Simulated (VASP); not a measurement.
# Ti(0001) over its thickness, part 7 of 8

Aim: follow surface energy, work function and relaxation of Ti(0001) with the number of layers.

VASP 6.6.1; PBE; plane waves and PAW (Ti).

So far. Step 18 (Surface relaxation, layers 11): The run ended after 12 ionic steps, 0.117 eV below its first step, once the forces on the free atoms met EDIFFG = -0.01. Step 19 (The vacuum level, layers 11): The vacuum level lies 4.35 eV above the Fermi level at the upper face; both faces agree, as the slab has next to no dipole.

## Step 20: Surface relaxation, layers 12

System of this step: Ti(0001). The cell holds 12 atoms: 12 Ti. Cell: a = 2.925 Å, b = 2.925 Å, c = 40.435 Å, α = 90.0°, β = 90.0°, γ = 60.0°. It derives from Ti. 12 layers of hcp Ti, cut at this functional's lattice. Vacuum lies along c.

Input file INCAR:

```
SYSTEM = Ti
PREC = Normal
ENCUT = 320
EDIFF = 1E-06
NELM = 120
ISMEAR = 1
SIGMA = 0.15
LREAL = .FALSE.
ALGO = Fast
GGA = PE
NBANDS = 36
LASPH = .TRUE.
LORBIT = 11
LWAVE = .FALSE.
LCHARG = .FALSE.
KPAR = 4
IBRION = 2
NSW = 50
ISIF = 2
EDIFFG = -0.01
POTIM = 0.4
MAXMIX = 40
```

Input file POSCAR:

```
Ti
1.0
    2.9247316052      0.0000000000      0.0000000000
    1.4623658026      2.5328918694      0.0000000000
    0.0000000000      0.0000000000     40.4348176626
Ti
12
Direct
    0.6666666700      0.6666666700      0.1854837100
    0.0000000000      0.0000000000      0.2426684900
    0.6666666700      0.6666666700      0.2998532700
    0.0000000000      0.0000000000      0.3570380500
    0.6666666700      0.6666666700      0.4142228300
    0.0000000000      0.0000000000      0.4714076100
    0.6666666700      0.6666666700      0.5285923900
    0.0000000000      0.0000000000      0.5857771700
    0.6666666700      0.6666666700      0.6429619500
    0.0000000000      0.0000000000      0.7001467300
    0.6666666700      0.6666666700      0.7573315100
    0.0000000000      0.0000000000      0.8145162900
```

Input file KPOINTS:

```
Automatic mesh
0
Gamma
15 15 1
0 0 0
```

The projector-augmented-wave data sets are Ti (PBE family, release 64).

Run with:

```sh
> mpirun -np 4 vasp_std
```

The log of the run:

```text
[banner, memory and clock lines left out]
running    4 mpi-ranks, on    1 nodes
[...]
LDA part: xc-table for (Slater+PW92), standard interpolation
 POSCAR, INCAR and KPOINTS ok, starting setup
[...]
entering main loop
       N       E                     dE             d eps       ncg     rms          rms(c)
DAV:   1     0.163696929686E+03    0.16370E+03   -0.11562E+04  1944   0.756E+02
DAV:   2    -0.775855381452E+02   -0.24128E+03   -0.22751E+03  2012   0.200E+02
DAV:   3    -0.104752967186E+03   -0.27167E+02   -0.25242E+02  2956   0.616E+01
DAV:   4    -0.106455220776E+03   -0.17023E+01   -0.16388E+01  3080   0.166E+01
[...]
RMM:  48    -0.912066704931E+02   -0.17541E-05   -0.14624E-06  1294   0.390E-03    0.207E-03
RMM:  49    -0.912066724307E+02   -0.19376E-05   -0.10329E-05  1208   0.257E-03    0.171E-03
RMM:  50    -0.912066731538E+02   -0.72317E-06   -0.32882E-06  1235   0.257E-03
   1 F= -.91206673E+02 E0= -.91211195E+02  d E =-.912067E+02
[... from here on, the cycles between the ionic steps are left out ...]
   2 F= -.91273033E+02 E0= -.91277717E+02  d E =-.663599E-01
   3 F= -.91331214E+02 E0= -.91334563E+02  d E =-.124541E+00
   4 F= -.91334239E+02 E0= -.91337845E+02  d E =-.127566E+00
   5 F= -.91334368E+02 E0= -.91337884E+02  d E =-.127695E+00
   6 F= -.91335238E+02 E0= -.91338738E+02  d E =-.870119E-03
   7 F= -.91336690E+02 E0= -.91340150E+02  d E =-.232180E-02
   8 F= -.91336782E+02 E0= -.91340234E+02  d E =-.241413E-02
   9 F= -.91337123E+02 E0= -.91340607E+02  d E =-.340537E-03
  10 F= -.91337304E+02 E0= -.91340820E+02  d E =-.521747E-03
  11 F= -.91337210E+02 E0= -.91340799E+02  d E =-.427613E-03
  12 F= -.91337339E+02 E0= -.91340877E+02  d E =-.557311E-03
  13 F= -.91337456E+02 E0= -.91340959E+02  d E =-.116415E-03
 trial-energy change:   -0.000116  1 .order   -0.000108   -0.000207   -0.000009
 step:   3.6020(harm=  3.6353)  dis= 0.00357  next Energy=   -91.337456 (dE=-0.117E-03)
 reached required accuracy - stopping structural energy minimisation
```

It took 6.4 min on 4 MPI ranks of Intel Xeon Platinum 8259CL at 2.50GHz (Skylake/Cascade Lake), shared host; peak memory 1 GiB.

OUTCAR, selected parts (step 20):

```text
  Total       -0.6887703     -0.6887703     -0.4084010      0.0000000     -0.0000000      0.0000000
  in kB       -3.6840612     -3.6840612     -2.1844357      0.0000000     -0.0000000      0.0000000
  external PRESSURE =      -3.1841860 kB  Pullay stress =       0.0000000 kB

 POSITION                                       TOTAL-FORCE (eV/Angst)
 -----------------------------------------------------------------------------------
      2.92473      1.68859      7.59856        -0.000000     -0.000000      0.003091
      0.00000      0.00000      9.74098         0.000000      0.000000      0.006827
      2.92473      1.68859     12.12465         0.000000      0.000000      0.004417
      2.92473      0.00000     14.42288        -0.000000      0.000000      0.001817
      2.92473      1.68859     16.73621        -0.000000     -0.000000      0.003788
      0.00000      0.00000     19.06165         0.000000     -0.000000      0.004530
      2.92473      1.68859     21.37317        -0.000000      0.000000     -0.004530
      0.00000      0.00000     23.69861         0.000000     -0.000000     -0.003788
      2.92473      1.68859     26.01194         0.000000     -0.000000     -0.001817
      2.92473      0.00000     28.31016        -0.000000     -0.000000     -0.004417
      2.92473      1.68859     30.69384         0.000000     -0.000000     -0.006827
      2.92473      0.00000     32.83625         0.000000     -0.000000     -0.003091
 -----------------------------------------------------------------------------------
    total drift:                                0.000001      0.000001     -0.000052

  FREE ENERGIE OF THE ION-ELECTRON SYSTEM (eV)
  ---------------------------------------------------
  free  energy   TOTEN  =       -91.3374557684 eV

  energy  without entropy=      -91.3479665384  energy(sigma->0) =      -91.34095936

[... 1 part as in an earlier step ...]

[... 3 further parts left out ...]
[key lines of the parts left out:]
E-fermi :   0.8599
```

The run ended after 13 ionic steps, 0.131 eV below its first step, once the forces on the free atoms met EDIFFG = -0.01.

The program warns that the highest band is occupied in this run, so too few bands may distort its numbers.

## Step 21: The vacuum level, layers 12

Changes to INCAR since step 20:

```diff
@@ -16,7 +16,6 @@
 KPAR = 4
-IBRION = 2
-NSW = 50
-ISIF = 2
-EDIFFG = -0.01
-POTIM = 0.4
-MAXMIX = 40
+IDIPOL = 3
+LDIPOL = .TRUE.
+DIPOL = 0.5 0.5 0.5
+LVHAR = .TRUE.
+LVACPOTAV = .TRUE.
```

Input file POSCAR:

```
Ti
1.0
    2.9247316052      0.0000000000      0.0000000000
    1.4623658026      2.5328918694      0.0000000000
    0.0000000000      0.0000000000     40.4348176626
Ti
12
Direct
    0.6666666700      0.6666666700      0.1879212862
    0.0000000000      0.0000000000      0.2409056830
    0.6666666700      0.6666666700      0.2998567446
    0.0000000000      0.0000000000      0.3566945533
    0.6666666700      0.6666666700      0.4139058751
    0.0000000000      0.0000000000      0.4714166840
    0.6666666700      0.6666666700      0.5285833160
    0.0000000000      0.0000000000      0.5860941249
    0.6666666700      0.6666666700      0.6433054467
    0.0000000000      0.0000000000      0.7001432554
    0.6666666700      0.6666666700      0.7590943170
    0.0000000000      0.0000000000      0.8120787138
```

KPOINTS is that of step 20.

Run with:

```sh
> mpirun -np 4 vasp_std
```

The log of the run:

```text
[... set-up lines as in an earlier step ...]
 entering main loop
       N       E                     dE             d eps       ncg     rms          rms(c)
DAV:   1     0.165787033744E+03    0.16579E+03   -0.11583E+04  1944   0.757E+02
DAV:   2    -0.769153844933E+02   -0.24270E+03   -0.22853E+03  2016   0.201E+02
DAV:   3    -0.104256372298E+03   -0.27341E+02   -0.25513E+02  2952   0.618E+01
DAV:   4    -0.105943401687E+03   -0.16870E+01   -0.16275E+01  3112   0.165E+01
[...]
RMM:  81    -0.905236019732E+02   -0.45357E-04   -0.51511E-05  3406   0.776E-02    0.671E-02
RMM:  82    -0.905235127957E+02    0.89177E-04    0.95579E-04  2222   0.653E-02    0.719E-02
RMM:  83    -0.905235132011E+02   -0.40546E-06    0.78912E-06  2054   0.632E-02
 [... a notice as in an earlier step ...]

   1 F= -.90523513E+02 E0= -.90526201E+02  d E =0.806237E-02
```

Run time: 3.4 min. Hardware: 4 MPI ranks; peak memory 1 GiB.

OUTCAR, selected parts (step 21):

```text
  Total       -0.2800598     -0.2800598      1.0445860     -0.0000000      0.0000000     -0.0000000
  in kB       -1.4979703     -1.4979703      5.5872308     -0.0000000      0.0000000     -0.0000000
  external PRESSURE =       0.8637634 kB  Pullay stress =       0.0000000 kB

 POSITION                                       TOTAL-FORCE (eV/Angst)
 -----------------------------------------------------------------------------------
      2.92473      1.68859      7.59856        -0.000000      0.000000     -0.110533
      0.00000      0.00000      9.74098        -0.000000     -0.000000      0.098692
      2.92473      1.68859     12.12465         0.000000      0.000000     -0.040432
      0.00000      0.00000     14.42288        -0.000000     -0.000000      0.002355
      2.92473      1.68859     16.73621        -0.000000      0.000000     -0.008262
      0.00000      0.00000     19.06165        -0.000000     -0.000000      0.002375
      2.92473      1.68859     21.37317         0.000000      0.000000     -0.002375
      0.00000      0.00000     23.69861         0.000000      0.000000      0.008262
      2.92473      1.68859     26.01194         0.000000      0.000000     -0.002355
      0.00000      0.00000     28.31016        -0.000000     -0.000000      0.040432
      2.92473      1.68859     30.69384         0.000000      0.000000     -0.098692
      0.00000      0.00000     32.83625        -0.000000      0.000000      0.110533
 -----------------------------------------------------------------------------------
    total drift:                                0.000001      0.000001     -0.000145

  FREE ENERGIE OF THE ION-ELECTRON SYSTEM (eV)
  ---------------------------------------------------
  free  energy   TOTEN  =       -90.5235132011 eV

  energy  without entropy=      -90.5315755687  energy(sigma->0) =      -90.52620066

[... 2 parts as in an earlier step ...]

[... 1 further part left out ...]
[key lines of the parts left out:]
E-fermi :   0.9396
```

This run ends 0.815 eV above the last step of the relaxation at the same geometry, so it did not reach the same electronic state, and its levels are doubtful.

The vacuum level lies 4.35 eV above the Fermi level at the upper face; both faces agree, as the slab has next to no dipole.

The program found no field-free point at its default tolerance, but its printed level agrees with the flat part of the planar average.

## Step 22: Relaxing the slab, layers 14

System of this step: Ti(0001). The cell holds 14 atoms: 14 Ti. Its edges and angles: a = 2.925 Å, b = 2.925 Å, c = 45.059 Å, α = 90.0°, β = 90.0°, γ = 60.0°. It derives from Ti. 14 layers of hcp Ti, cut at this functional's lattice. Vacuum lies along c.

Input file INCAR:

```
SYSTEM = Ti
PREC = Normal
ENCUT = 320
EDIFF = 1E-06
NELM = 120
ISMEAR = 1
SIGMA = 0.15
LREAL = Auto
ALGO = Fast
GGA = PE
NBANDS = 42
LASPH = .TRUE.
LORBIT = 11
LWAVE = .FALSE.
LCHARG = .FALSE.
KPAR = 4
IBRION = 2
NSW = 50
ISIF = 2
EDIFFG = -0.01
POTIM = 0.4
MAXMIX = 40
```

Input file POSCAR:

```
Ti
1.0
    2.9247316052      0.0000000000      0.0000000000
    1.4623658026      2.5328918694      0.0000000000
    0.0000000000      0.0000000000     45.0593299650
Ti
14
Direct
    0.6666666700      0.6666666700      0.1664472200
    0.0000000000      0.0000000000      0.2177630300
    0.6666666700      0.6666666700      0.2690788400
    0.0000000000      0.0000000000      0.3203946500
    0.6666666700      0.6666666700      0.3717104700
    0.0000000000      0.0000000000      0.4230262800
    0.6666666700      0.6666666700      0.4743420900
    0.0000000000      0.0000000000      0.5256579100
    0.6666666700      0.6666666700      0.5769737200
    0.0000000000      0.0000000000      0.6282895300
    0.6666666700      0.6666666700      0.6796053500
    0.0000000000      0.0000000000      0.7309211600
    0.6666666700      0.6666666700      0.7822369700
    0.0000000000      0.0000000000      0.8335527800
```

KPOINTS is that of step 21.

Run with:

```sh
> mpirun -np 4 vasp_std
```

The log of the run:

```text
[banner, memory and clock lines left out]
running    4 mpi-ranks, on    1 nodes
[...]
LDA part: xc-table for (Slater+PW92), standard interpolation
 POSCAR, INCAR and KPOINTS ok, starting setup
[...]
entering main loop
       N       E                     dE             d eps       ncg     rms          rms(c)
DAV:   1     0.191216632289E+03    0.19122E+03   -0.13546E+04  2300   0.762E+02
DAV:   2    -0.898028298780E+02   -0.28102E+03   -0.26733E+03  2322   0.203E+02
DAV:   3    -0.122089395673E+03   -0.32287E+02   -0.29839E+02  3422   0.621E+01
DAV:   4    -0.124177467285E+03   -0.20881E+01   -0.20119E+01  3624   0.172E+01
[...]
RMM:  79    -0.106547670782E+03   -0.11383E-05   -0.19480E-06   994   0.147E-02    0.657E-03
RMM:  80    -0.106547693108E+03   -0.22326E-04   -0.21352E-04   943   0.146E-02    0.667E-03
RMM:  81    -0.106547693383E+03   -0.27442E-06    0.63737E-06   996   0.144E-02
   1 F= -.10654769E+03 E0= -.10655237E+03  d E =-.106548E+03
[... from here on, the cycles between the ionic steps are left out ...]
   2 F= -.10679410E+03 E0= -.10680035E+03  d E =-.246411E+00
   3 F= -.10686274E+03 E0= -.10686740E+03  d E =-.315043E+00
   4 F= -.10686288E+03 E0= -.10686728E+03  d E =-.315182E+00
   5 F= -.10686410E+03 E0= -.10686852E+03  d E =-.121944E-02
   6 F= -.10686494E+03 E0= -.10686940E+03  d E =-.206256E-02
   7 F= -.10686554E+03 E0= -.10686996E+03  d E =-.601737E-03
   8 F= -.10686586E+03 E0= -.10687024E+03  d E =-.925080E-03
   9 F= -.10686565E+03 E0= -.10686995E+03  d E =-.716264E-03
  10 F= -.10686592E+03 E0= -.10687028E+03  d E =-.980039E-03
  11 F= -.10686612E+03 E0= -.10687050E+03  d E =-.204914E-03
  12 F= -.10686626E+03 E0= -.10687067E+03  d E =-.337889E-03
  13 F= -.10686633E+03 E0= -.10687074E+03  d E =-.714993E-04
 trial-energy change:   -0.000071  1 .order   -0.000068   -0.000105   -0.000030
 step:   5.3636(harm=  5.3636)  dis= 0.00286  next Energy=  -106.866330 (dE=-0.736E-04)
 reached required accuracy - stopping structural energy minimisation
```

Wall time 18 min (4 MPI ranks); peak memory 1.1 GiB; 60 min of CPU time.

From OUTCAR (step 22):

```text
  Total       -0.6940688     -0.6940688     -0.3805854     -0.0000000      0.0000000      0.0000000
  in kB       -3.3313920     -3.3313920     -1.8267339     -0.0000000      0.0000000      0.0000000
  external PRESSURE =      -2.8298393 kB  Pullay stress =       0.0000000 kB

 POSITION                                       TOTAL-FORCE (eV/Angst)
 -----------------------------------------------------------------------------------
      2.92473      1.68859      7.60239        -0.000000      0.000000      0.001183
      0.00000      0.00000      9.74411         0.000000     -0.000000      0.004379
      2.92473      1.68859     12.12638         0.000000      0.000000      0.005742
      2.92473      0.00000     14.42295         0.000000      0.000000      0.002531
      2.92473      1.68859     16.73647        -0.000000     -0.000000      0.003996
      0.00000      0.00000     19.05782        -0.000000      0.000000      0.000226
      2.92473      1.68859     21.36870         0.000000     -0.000000     -0.002485
      0.00000      0.00000     23.69063        -0.000000     -0.000000      0.002485
      2.92473      1.68859     26.00151         0.000000     -0.000000     -0.000226
      0.00000      0.00000     28.32286         0.000000      0.000000     -0.003996
      2.92473      1.68859     30.63638        -0.000000     -0.000000     -0.002531
      0.00000      0.00000     32.93295        -0.000000     -0.000000     -0.005742
      2.92473      1.68859     35.31522        -0.000000     -0.000000     -0.004379
      0.00000      0.00000     37.45694         0.000000     -0.000000     -0.001183
 -----------------------------------------------------------------------------------
    total drift:                                0.000002      0.000001      0.000029

  FREE ENERGIE OF THE ION-ELECTRON SYSTEM (eV)
  ---------------------------------------------------
  free  energy   TOTEN  =      -106.8663275889 eV

  energy  without entropy=     -106.8795778304  energy(sigma->0) =     -106.87074434

[... 1 part as in an earlier step ...]

[... 3 further parts left out ...]
[key lines of the parts left out:]
E-fermi :   1.0951
```

The run ended after 13 ionic steps, 0.319 eV below its first step, once the forces on the free atoms met EDIFFG = -0.01.

The program warns that the highest band is occupied in this run, so too few bands may distort its numbers.

## Rerun: too few bands

The log of the relaxation in step 20 has this warning:

```text
|               ----> ADVICE to this user running VASP <----                  |
|     Your highest band is occupied at some k-points! Unless you are          |
|     performing a calculation for an insulator or semiconductor, without     |
|     unoccupied bands, you have included TOO FEW BANDS!! Please increase     |
|     the parameter NBANDS in file INCAR to ensure that the highest band      |
|     is unoccupied at all k-points. It is always recommended to include      |
|     a few unoccupied bands to accelerate the convergence of                 |
|     molecular-dynamics runs (even for insulators or semiconductors),        |
|     since the presence of unoccupied bands improves wavefunction            |
|     prediction and helps to suppress 'band-crossings'.                      |
```

With 36 bands, the top one's occupation isn't zero at some k points. With no empty band above it, the run can't tell whether further states should be occupied. If they should, the Fermi level and all that follows from it are off.

The rerun has more bands. Changes to INCAR:

```diff
-NBANDS = 36
+NBANDS = 56
```

Started by `mpirun -np 4 vasp_std`, it ends with:

```text
DAV:   1    -0.913374595883E+02   -0.34341E-04   -0.33388E-03  3424   0.141E-01    0.266E-02
RMM:   2    -0.913374432982E+02    0.16290E-04   -0.26970E-05  3048   0.226E-02    0.994E-04
RMM:   3    -0.913374436203E+02   -0.32210E-06   -0.25490E-06  2661   0.440E-03
  12 F= -.91337444E+02 E0= -.91340976E+02  d E =-.210594E-03
 curvature:  -3.20 expect dE=-0.283E-04 dE for cont linesearch -0.666E-06
 trial: gam= 0.02229 g(F)=  0.887E-05 g(S)=  0.000E+00 ort = 0.547E-05 (trialstep = 0.333E+01)
 search vector abs. value=  0.918E-05
 reached required accuracy - stopping structural energy minimisation
```

The runs side by side:

| run | bands | energy (eV) | Fermi energy (eV) | wall time |
| --- | --- | --- | --- | --- |
| first run | 36 | -91.3410 | 0.860 | 6.4 min |
| the same again | 36 | -91.3410 | 0.860 | 6.8 min |
| test | 48 | -91.3410 | 0.860 | 6 min |
| rerun | 56 | -91.3410 | 0.860 | 6.6 min |

The last two rows agree within 0.0001 eV. The warning on the bands is gone from the rerun's log. The first run was on 4 MPI ranks of Intel Xeon Platinum 8259CL at 2.50GHz (Skylake/Cascade Lake), shared host. The new runs used another build of VASP 6.6.1, on 4 MPI ranks of AMD EPYC (Zen 4) in a virtual machine, shared host.

The same test was made on these other runs of the study:

| run | quantity | first | rerun | wall time, on various hosts |
| --- | --- | --- | --- | --- |
| PBE relaxation, third cell vector 45.059 Å (step 22) | energy (eV) | -106.8707 | -106.8707 | 18 min (4 ranks) → 3.6 min (8 ranks) |
|  | Fermi energy (eV) | 1.095 | 1.095 |  |

The tabulated results hardly change.

## Rerun: the electronic cycle stopped too early

The electronic cycle of the work-function run in step 21 ended like this:

```text
RMM:  81    -0.905236019732E+02   -0.45357E-04   -0.51511E-05  3406   0.776E-02    0.671E-02
RMM:  82    -0.905235127957E+02    0.89177E-04    0.95579E-04  2222   0.653E-02    0.719E-02
RMM:  83    -0.905235132011E+02   -0.40546E-06    0.78912E-06  2054   0.632E-02
```

It met EDIFF = 1e-06 eV while the density's residual, rms(c) in the last column, was still 0.0072. EDIFF only tests the change in energy from one step to the next, and that can pause while the density is still moving.

The log of the same run has this warning:

```text
|     Did not find any points to average over, which means that no vacuum     |
|     field-free region was found. Please increase the size of  your cell     |
|     in the dimension of the dipole correction to obtain accurate            |
|     workfunction values.                                                    |
```

Levels are measured from the potential in the vacuum, so it has to be flat there. Widening the vacuum shows whether it was wide enough.

The rerun has a tighter EDIFF and has 16 Å more vacuum, with the slab unchanged. Its thresholds are tighter too, and the first input is also run with tightened thresholds, to tell their effect from the setting's. Gentler mixing helps it to converge. Changes to INCAR:

```diff
-EDIFF = 1E-06
+EDIFF = 1E-09
-NELM = 120
+NELM = 300
-ALGO = Fast
+ALGO = Normal
+AMIN = 0.01
+AMIX = 0.1
+BMIX = 1
```

Started by `mpirun -np 4 vasp_std`, it ends with:

```text
DAV:  52    -0.913374495486E+02   -0.24912E-07    0.18297E-09  1388   0.435E-05    0.124E-05
DAV:  53    -0.913374495528E+02   -0.41464E-08    0.18459E-09  1268   0.301E-05    0.119E-05
DAV:  54    -0.913374495527E+02    0.28649E-10    0.77708E-10  1260   0.110E-05
```

The runs side by side:

| run | EDIFF (eV) | last rms(c) | cell height (Å) | work function, upper face (eV) | wall time |
| --- | --- | --- | --- | --- | --- |
| first run | 1e-06 | 7.2e-03 | 40.4 | 4.348 | 3.4 min |
| tighter thresholds and a steadier solver | 1e-08 | 3.9e-06 | 40.4 | 4.390 | 68 s |
| test | 1e-08 | 5.4e-06 | 48.4 | 4.392 | 1.7 min |
| rerun | 1e-09 | 1.2e-06 | 56.4 | 4.391 | 2.4 min |

The last two rows agree within 0.001 eV, so these results are converged in these settings to about that. The rerun's log still has the warning on the vacuum. The first run was on 4 MPI ranks of Intel Xeon Platinum 8259CL at 2.50GHz (Skylake/Cascade Lake), shared host. The new runs used another build of VASP 6.6.1, on 4 MPI ranks of AMD EPYC (Zen 5) in a virtual machine, shared host.

The work function at the upper face goes from 4.348 to 4.391 eV (+1.0 %). The second row already has most of that change, so it comes mainly from how the first run was converged. The first input, converged more tightly, ends 68 meV an atom lower than the first run, so that run had either stopped well short of this solution or held another electronic state. These values supersede the first ones. Other numbers and conclusions that rest on the first run may be off too.

[end of part 7 of 8]

[Lines on the potential files, build, host, timing and source positions are cut from VASP's logs without a mark.]

[Logs are printed without paths, hosts, clocks, repeated set-up lines and the standing remarks that a program may print on its own settings, such as how far it seeks lower states.]

[Hosts, paths, dates, database ids (printed as entryN), source tags and the programs' standing remarks are cut or masked in the printed files.]

[Runs that stopped without an error message from VASP are left out.]

[In band tables of VASP the shares of atoms and orbitals are scaled to a sum of 1 inside the atoms' spheres.]
